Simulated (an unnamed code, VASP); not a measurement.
# SnS2 in two plane-wave programs, part 2 of 3

One calculation is typed for both programs; each brings its own data sets. How far apart do they land? The cell is taken from a series of runs on this material, whose earlier steps may have relaxed, scaled, displaced or heated it; both programs get it as it stands.

VASP 6.6.1 and the unnamed code.

So far: Set-up; the unnamed code: zone-centre phonons, PBE, pair 1; VASP: zone-centre phonons, PBE, pair 1.

## Step 3: VASP: zone-centre phonons, PBE, pair 1 (continued)

Level of this step: PBE; plane waves and PAW (Sn_d, S) (VASP).

Numbers of over 12 decimals in the logs are rounded to 6 here.

Parts of OUTCAR (step 3):

```text
ion  position               nearest neighbor table
   1  0.333  0.666  0.333-   3 2.63   2 2.63   3 2.64   3 2.64   2 2.64   2 2.64
   2  0.667  0.334  0.387-   1 2.63   1 2.64   1 2.64
   3  0.667  0.334  0.279-   1 2.63   1 2.64   1 2.64

  LATTYP: Found a base centered orthorhombic cell.
 ALAT       =     3.6146835412
 B/A-ratio  =     1.7147302995
 C/A-ratio  =     8.2994817273

 Subroutine GETGRP returns: Found  4 space group operations
 (whereof  2 operations were pure point group operations)

The static configuration has the point symmetry C_1h.
 The point group associated with its full space group is C_2v.

 Found     25 irreducible k-points:

   k-points           NKPTS =     25   k-points in BZ     NKDIM =     25   number of bands    NBANDS=     19

   dimension x,y,z NGX =    28 NGY =   28 NGZ =  224
   dimension x,y,z NGXF=    56 NGYF=   56 NGZF=  448

   ENCUT  =  500.0 eV  36.75 Ry    6.06 a.u.   6.59  6.54 54.70*2*pi/ulx,y,z

   NELECT =      26.0000    total number of electrons

 k-points in reciprocal lattice and weights: Automatic mesh
   0.00000000  0.00000000  0.00000000       0.012
   0.11111111 -0.00000000  0.00000000       0.049
   0.22222222 -0.00000000  0.00000000       0.049
   0.33333333  0.00000000  0.00000000       0.049
   0.44444444 -0.00000000  0.00000000       0.049
   0.00000000  0.11111111  0.00000000       0.025
   0.11111111  0.11111111  0.00000000       0.049
   0.22222222  0.11111111  0.00000000       0.049
   0.33333333  0.11111111  0.00000000       0.049
[...]
0.00000000  0.44444444  0.00000000       0.025
   0.11111111  0.44444444  0.00000000       0.025

 dipolmoment           0.000000      0.000000      0.000000 electrons x Angstroem

 average (electrostatic) potential at core
       1-111.0706       2 -94.7967       3 -94.7967

  Total        0.1145039      0.5978320     -0.0589317      0.0000000      0.0000000      0.0000000
  in kB        0.5458878      2.8501131     -0.2809517      0.0000000      0.0000000      0.0000000
  external PRESSURE =       1.0383497 kB  Pullay stress =       0.0000000 kB

  energy-cutoff  :      500.00
  volume of cell :      336.07
      direct lattice vectors                 reciprocal lattice vectors
     3.614683541  0.000000000  0.000000000     0.276649391  0.161336970  0.000000000
    -1.807341771  3.099103696  0.000000000     0.000000000  0.322673940  0.000000000
     0.000000000  0.000000000 30.000000000     0.000000000  0.000000000  0.033333333

 POSITION                                       TOTAL-FORCE (eV/Angst)
 -----------------------------------------------------------------------------------
      0.00000      2.06411     10.00000         0.000000      0.001035      0.000000
      1.80734      1.03402     11.61755         0.000000     -0.000518     -0.010298
      1.80734      1.03402      8.38245         0.000000     -0.000518      0.010298
 -----------------------------------------------------------------------------------
    total drift:                               -0.000000      0.000427      0.000050

 Eigenvectors and eigenvalues of the dynamical matrix
 ----------------------------------------------------

   1 f  =   10.707910 THz    67.279786 2PiTHz  357.177447 cm-1    44.284339 meV
             X         Y         Z           dx          dy          dz
      0.000000  2.064108 10.000000    -0.000000    0.000000   -0.461656
      1.807342  1.034015 11.617551     0.000000    0.003425    0.627236
      1.807342  1.034015  8.382449     0.000000   -0.003425    0.627236

   2 f  =   10.527909 THz    66.148803 2PiTHz  351.173245 cm-1    43.539914 meV
             X         Y         Z           dx          dy          dz
      0.000000  2.064108 10.000000    -0.000000   -0.005169   -0.000000
      1.807342  1.034015 11.617551     0.000000    0.004791    0.707081
      1.807342  1.034015  8.382449     0.000000    0.004791   -0.707081

   3 f  =    5.623151 THz    35.331299 2PiTHz  187.568124 cm-1    23.255473 meV
             X         Y         Z           dx          dy          dz
      0.000000  2.064108 10.000000    -0.000000   -0.592428   -0.000000
      1.807342  1.034015 11.617551     0.000000    0.569630   -0.006025
      1.807342  1.034015  8.382449     0.000000    0.569630    0.006025

   4 f  =    5.547391 THz    34.855283 2PiTHz  185.041031 cm-1    22.942154 meV
             X         Y         Z           dx          dy          dz
      0.000000  2.064108 10.000000    -0.592220    0.000000    0.000000
      1.807342  1.034015 11.617551     0.569770   -0.000000   -0.000000
      1.807342  1.034015  8.382449     0.569770   -0.000000   -0.000000

   5 f/i=    0.000154 THz     0.000965 2PiTHz    0.005123 cm-1     0.000635 meV
             X         Y         Z           dx          dy          dz
      0.000000  2.064108 10.000000     0.805776   -0.000000    0.000000
      1.807342  1.034015 11.617551     0.418763   -0.000000   -0.000000
      1.807342  1.034015  8.382449     0.418763   -0.000000    0.000000

   6 f/i=    0.002154 THz     0.013533 2PiTHz    0.071847 cm-1     0.008908 meV
             X         Y         Z           dx          dy          dz
      0.000000  2.064108 10.000000    -0.000000   -0.805607    0.000000
      1.807342  1.034015 11.617551    -0.000000   -0.418926   -0.000106
      1.807342  1.034015  8.382449    -0.000000   -0.418926    0.000106

   7 f/i=    1.661539 THz    10.439754 2PiTHz   55.422959 cm-1     6.871568 meV
             X         Y         Z           dx          dy          dz
      0.000000  2.064108 10.000000    -0.000000    0.000000    0.886974
      1.807342  1.034015 11.617551    -0.000000   -0.008021    0.326457
      1.807342  1.034015  8.382449    -0.000000    0.008021    0.326457

   8 f/i=    3.462068 THz    21.752815 2PiTHz  115.482159 cm-1    14.317957 meV
             X         Y         Z           dx          dy          dz
      0.000000  2.064108 10.000000    -0.000000   -0.000000   -0.012299
      1.807342  1.034015 11.617551     0.000000   -0.707053   -0.000665
      1.807342  1.034015  8.382449    -0.000000    0.707053   -0.000665

   9 f/i=    3.590608 THz    22.560453 2PiTHz  119.769777 cm-1    14.849553 meV
             X         Y         Z           dx          dy          dz
      0.000000  2.064108 10.000000     0.000000   -0.000000   -0.000000
      1.807342  1.034015 11.617551    -0.707107   -0.000000   -0.000000
      1.807342  1.034015  8.382449     0.707107    0.000000   -0.000000

 ELASTIC MODULI CONTR FROM IONIC RELAXATION (kBar)
 Direction    XX          YY          ZZ          XY          YZ          ZX
 --------------------------------------------------------------------------------
 XX         -10.4755     -8.6686    -62.2473     -0.0000      0.0000      0.0000
 YY          -8.6686    -12.1845    -64.7817      0.0000      0.0000      0.0000
 ZZ         -62.2473    -64.7817   -405.0310     -0.0000      0.0000      0.0000
 XY          -0.0000      0.0000     -0.0000     -0.3383      0.0000     -0.0000
 YZ           0.0000     -0.0000      0.0000      0.0000     -0.0077      0.0000
 ZX           0.0000      0.0000      0.0000     -0.0000      0.0000      0.0000
 --------------------------------------------------------------------------------

 vacuum level on the upper side and lower side of the slab         2.314         2.314
```

## Step 4: Comparison

Known differences besides the potentials themselves: fixed occupations in the unnamed code, narrow Gaussian smearing in VASP; the unnamed code cuts the interaction across the vacuum, VASP repeats the sheet with a dipole correction (LDIPOL); the cutoff is 420 eV in the unnamed code and 500 eV in VASP. Total energies have different zeros and are not compared.

Compared:

```
                              quantity  unnamed  VASP  difference
frequency 3 of the sorted lists (cm⁻¹)     0.0  -55.4       +55.4
```

That frequency is where the two lists differ most. Here are all the zone-centre modes by rising frequency (cm⁻¹; imaginary ones negative). Three are rigid translations and should lie at zero:

```
program                                                         modes
 unnamed    -118.0, -113.4, 0.0, 0.0, 0.0, 186.0, 188.5, 338.9, 351.3
   VASP  -119.8, -115.5, -55.4, -0.1, 0.0, 185.0, 187.6, 351.2, 357.2
```

Not compared: the zone-centre modes one by one (VASP has an acoustic mode far from zero). Where the cell holds vacuum, a pressure given here is an average over it and none of the material.

## Step 5: unnamed code: zone-centre phonons, PBE, pair 2

Second derivatives magnify differences that forces hide, and they need a tight electronic threshold.

The cell is taken from a series of runs on this material, whose earlier steps may have relaxed, scaled, displaced or heated it; both programs get it as it stands.

Contents of input.yaml:

```yaml
crystal:
  lattice:
    - [3.6146835412, 0.0, 0.0]
    - [-1.8073417706, 3.1304077733, 0.0]
    - [0.0, 0.0, 30.0]
  atoms:
    - { symbol: Sn, position: [0.3333333333, 0.6666666667, 0.3333333333] }
    - { symbol: S, position: [0.6666666667, 0.3333333333, 0.3871938673] }
    - { symbol: S, position: [0.6666666667, 0.3333333333, 0.2794727994] }
  periodic: [true, true, false]
kpoints:
  mp_grid: { grid: [9, 9, 1] }
hamiltonian:
  xc: pbe
  pseudopotentials: { kind: paw, paw: { folder: soft_1 } }
scf:
  occupations: { method: fixed }
output:
  eigenvalues: true
phonons:
  method: dfpt
```

Run with:

```console
$ dft run input.yaml --threads 4 --pin off --max-ram 16384MiB --backend cpu --events-out ev --progress --plain --runs-dir out
```

Log:

```text
[...]
Crystal: 3 atoms, lattice volume = 339.463 Å³
Basis set: ecut = 420 eV, 6569 PW (Γ), exchange–correlation on 50×50×432 points (8 copies of the dense FFT grid, shifted against one another)
Bands: 17, of which v1, the nominal top of the filled ones, is band 13 counted from 1 (12 counted from 0)
Symmetry: 12 space group operations
k-points: 25 of 81 (irreducible under 2 space group operations, time reversal used)
[...]
k-point 2: bands = [... 9 lower, -8.4810, -7.8958, -7.2976, -6.7036, -4.5493, -2.6619, -0.7500, -0.7299]
  k-point 24: bands = [... 9 lower, -9.6740, -9.6579, -7.7287, -6.8245, -4.6487, -2.8160, -0.8731, -0.1523]
[...]
ASR residual: 4.358e-5 → 0.000e0 eV/Å²; symmetrization residual: 1.285e-5 eV/Å²
  ASR residual per site (eV/Å²): 4.36e-5 4.05e-5 4.05e-5
  Γ frequencies (cm⁻¹): -119.26 -119.26 0.00 0.00 0.00 184.60 184.60 334.97 350.07
[...]
[key lines of the parts left out:]
SCF converged after 10 iterations
Free energy (F): -7828.700767 eV
Fermi energy:    -6.426501 eV
```

Run time: 29 s. Hardware: 4 threads of Arm Neoverse V1, shared host; peak memory 0.98 GiB.

## Step 6: VASP: zone-centre phonons, PBE, pair 2

The same cell, functional and mesh now go to VASP, with its own data sets.

Contents of INCAR:

```
SYSTEM = SnS2
PREC = Accurate
ENCUT = 500
EDIFF = 1E-08
NELM = 120
ISMEAR = 0
SIGMA = 0.01
LREAL = .FALSE.
ALGO = Normal
GGA = PE
NBANDS = 19
LORBIT = 11
LWAVE = .FALSE.
LCHARG = .FALSE.
ISIF = 2
LDIPOL = .TRUE.
IDIPOL = 3
DIPOL = 0.5 0.5 0.333
LVHAR = .TRUE.
IBRION = 8
LASPH = .TRUE.
GGA_COMPAT = .FALSE.
EFERMI = MIDGAP
NELMDL = -8
KPAR = 2
```

Contents of POSCAR:

```
SnS2
1.0
    3.6146835412      0.0000000000      0.0000000000
   -1.8073417706      3.1304077733      0.0000000000
    0.0000000000      0.0000000000     30.0000000000
Sn S
1 2
Direct
    0.3333333333      0.6666666667      0.3333333333
    0.6666666667      0.3333333333      0.3871938673
    0.6666666667      0.3333333333      0.2794727994
```

Contents of KPOINTS:

```
Automatic mesh
0
Gamma
9 9 1
0 0 0
```

The projector-augmented-wave data sets are Sn_d and S (PBE family, release 64).

Run with:

```console
$ mpirun -np 2 vasp_std
```

Log:

```text
[... set-up lines as in an earlier step ...]
 entering main loop
       N       E                     dE             d eps       ncg     rms          rms(c)
DAV:   1     0.181595458435E+03    0.18160E+03   -0.10450E+04   552   0.100E+03
DAV:   2     0.101085091954E+02   -0.17149E+03   -0.16648E+03   634   0.224E+02
DAV:   3    -0.123158569822E+02   -0.22424E+02   -0.22360E+02   556   0.916E+01
DAV:   4    -0.129838115208E+02   -0.66795E+00   -0.66699E+00   698   0.194E+01
[...]
DAV:  26    -0.123558091980E+02   -0.43667E-07   -0.10866E-10   485   0.845E-05    0.506E-05
DAV:  27    -0.123558092350E+02   -0.36958E-07   -0.19670E-10   453   0.605E-05    0.141E-05
DAV:  28    -0.123558092400E+02   -0.50559E-08    0.25817E-10   411   0.262E-05
   1 F= -.12355809E+02 E0= -.12355809E+02  d E =0.000000E+00
 Linear response reoptimize wavefunctions to high precision
DAV:   1    -0.123558092409E+02   -0.84810E-09    0.29545E-10   454   0.181E-05
DAV:   2    -0.123558092409E+02   -0.20009E-10    0.28367E-10   354   0.765E-06
 Linear response DOF=           4
 Linear response progress:
[...]
RMM:  11    -0.100975422695E+00   -0.11854E-06    0.18419E-07  3380   0.309E-05    0.150E-05
RMM:  12    -0.100975437882E+00   -0.15187E-07    0.11129E-07  3261   0.162E-05    0.471E-06
RMM:  13    -0.100975446218E+00   -0.83364E-08    0.12685E-08  3361   0.536E-06    0.774E-07
 first order change of Fermi-energy   0.99097E-01
 force on displaced ion       2 direction 1 :  -0.429  -0.001  -0.000
 Linear response progress:
  Degree of freedom:   4/  4
       N       E                     dE             d eps       ncg     rms          rms(c)
RMM:   1    -0.167019517320E+00   -0.16702E+00   -0.10291E-01  1090   0.216E+00
RMM:   2    -0.135898392908E+00    0.31121E-01   -0.15497E-02   939   0.663E-01    0.259E-01
RMM:   3    -0.133949817608E+00    0.19486E-02   -0.55611E-03   858   0.279E-01    0.154E-01
RMM:   4    -0.133371524454E+00    0.57829E-03   -0.69533E-04   871   0.126E-01    0.547E-02
[...]
RMM:  17    -0.133904096185E+00    0.47917E-06   -0.39237E-08   895   0.638E-05    0.632E-06
RMM:  18    -0.133903900095E+00    0.19609E-06    0.12893E-07   869   0.525E-05    0.407E-06
RMM:  19    -0.133903905107E+00   -0.50115E-08    0.14993E-08   900   0.169E-05    0.180E-06
 first order change of Fermi-energy   0.20868E+00
 force on displaced ion       2 direction 3 :  -0.000   0.000 -12.987
 Linear response finished
```

Parts of OUTCAR (step 6):

```text
  Total       -0.0433808     -0.0433808     -0.0583512      0.0000000      0.0000000      0.0000000
  in kB       -0.2047463     -0.2047463     -0.2754025      0.0000000      0.0000000      0.0000000
  external PRESSURE =      -0.2282984 kB  Pullay stress =       0.0000000 kB

 POSITION                                       TOTAL-FORCE (eV/Angst)
 -----------------------------------------------------------------------------------
     -0.00000      2.08694     10.00000         0.000000     -0.000000      0.000000
      1.80734      1.04347     11.61582        -0.000000      0.000000     -0.010133
      1.80734      1.04347      8.38418        -0.000000      0.000000      0.010133
 -----------------------------------------------------------------------------------
    total drift:                               -0.000000      0.000000      0.000041

[... 2 further parts left out ...]
```

## Step 7: Differences

Both answers:

```
                              quantity  unnamed  VASP  difference
frequency 3 of the sorted lists (cm⁻¹)     0.0  -55.5       +55.5
```

That frequency is where the two lists differ most. Here are all the zone-centre modes by rising frequency (cm⁻¹; imaginary ones negative). Three are rigid translations and should lie at zero:

```
program                                                        modes
 unnamed   -119.3, -119.3, 0.0, 0.0, 0.0, 184.6, 184.6, 335.0, 350.1
   VASP  -121.0, -121.0, -55.5, 0.0, 0.0, 183.7, 183.7, 350.0, 353.4
```

Not compared: the zone-centre modes one by one (VASP has an acoustic mode far from zero). Where the cell holds vacuum, a pressure given here is an average over it and none of the material.

## Going back: the dipole correction in a response run

The input of VASP's phonon run in step 6 combines linear response (IBRION = 8) with the dipole correction (LDIPOL). VASP doesn't warn of that, but in this version the combination can spoil the modes that move atoms along the normal. The modes show it: a free slab can be moved in any direction at no cost, so three of them must be zero, yet only two lie within 10 cm⁻¹ of zero.

The rerun leaves the dipole correction out. Changes to INCAR:

```diff
-LDIPOL = .TRUE.
-IDIPOL = 3
-DIPOL = 0.5 0.5 0.333
-LVHAR = .TRUE.
-KPAR = 2
+KPAR = 4
```

KPAR shares the k points among the ranks. The runs side by side:

| run | LDIPOL |
| --- | --- |
| first run | on |
| rerun | off |
| finite displacements | on |

The modes in cm⁻¹, with imaginary ones negative and each column sorted, so that a row need not be the same vibration throughout:

| no. | first run | rerun | finite displacements | unnamed code, unchanged |
| --- | --- | --- | --- | --- |
| 1 | -121.0 | -121.0 | -121.3 | -119.3 |
| 2 | -121.0 | -121.0 | -121.3 | -119.3 |
| 3 | -55.5 | -0.1 | -0.1 | 0.0 |
| 4 | 0.0 | 0.0 | -0.1 | 0.0 |
| 5 | 0.0 | 0.0 | -0.1 | 0.0 |
| 6 | 183.7 | 183.7 | 183.6 | 184.6 |
| 7 | 183.7 | 183.7 | 183.6 | 184.6 |
| 8 | 350.0 | 335.0 | 335.7 | 335.0 |
| 9 | 353.4 | 349.8 | 349.8 | 350.1 |

Finite displacements (IBRION = 6) are an independent check, and do work with the dipole correction. Row by row, the rerun and that check differ by at most 0.7 cm⁻¹. The first run was on 2 MPI ranks of Intel Xeon Platinum 8259CL at 2.50GHz (Skylake/Cascade Lake), shared host. The new runs used another build of VASP 6.6.1, on 4 MPI ranks of AMD EPYC (Zen 4) in a virtual machine, shared host.

Other runs of this study shared this setting, and were rerun too (modes are numbered from the lowest):

| run | quantity | first | rerun |
| --- | --- | --- | --- |
| PBE phonon run | mode 3 (cm⁻¹) | -55.4 | -0.2 |
|  | mode 8 (cm⁻¹) | 351.2 | 338.9 |

Row by row, the first run and the rerun differ most at no. 3 (-55.5 against -0.1 cm⁻¹) and no. 8 (350.0 against 335.0 cm⁻¹). Row by row, the rerun and the unnamed code differ by at most 1.8 cm⁻¹. The new values replace the first ones. The other numbers above are still those of the first settings.

(Part 2 of 3 ends here.)

[Lines on the potential files, build, host, timing and source positions are cut from VASP's logs without a mark.]

[Logs are printed without paths, hosts, clocks, repeated set-up lines and the standing remarks that a program may print on its own settings, such as how far it seeks lower states.]

[Hosts, paths, dates, database ids (printed as entryN), source tags and the programs' standing remarks are cut or masked in the printed files.]

[VASP runs that did not converge can be left out without a line of their own.]
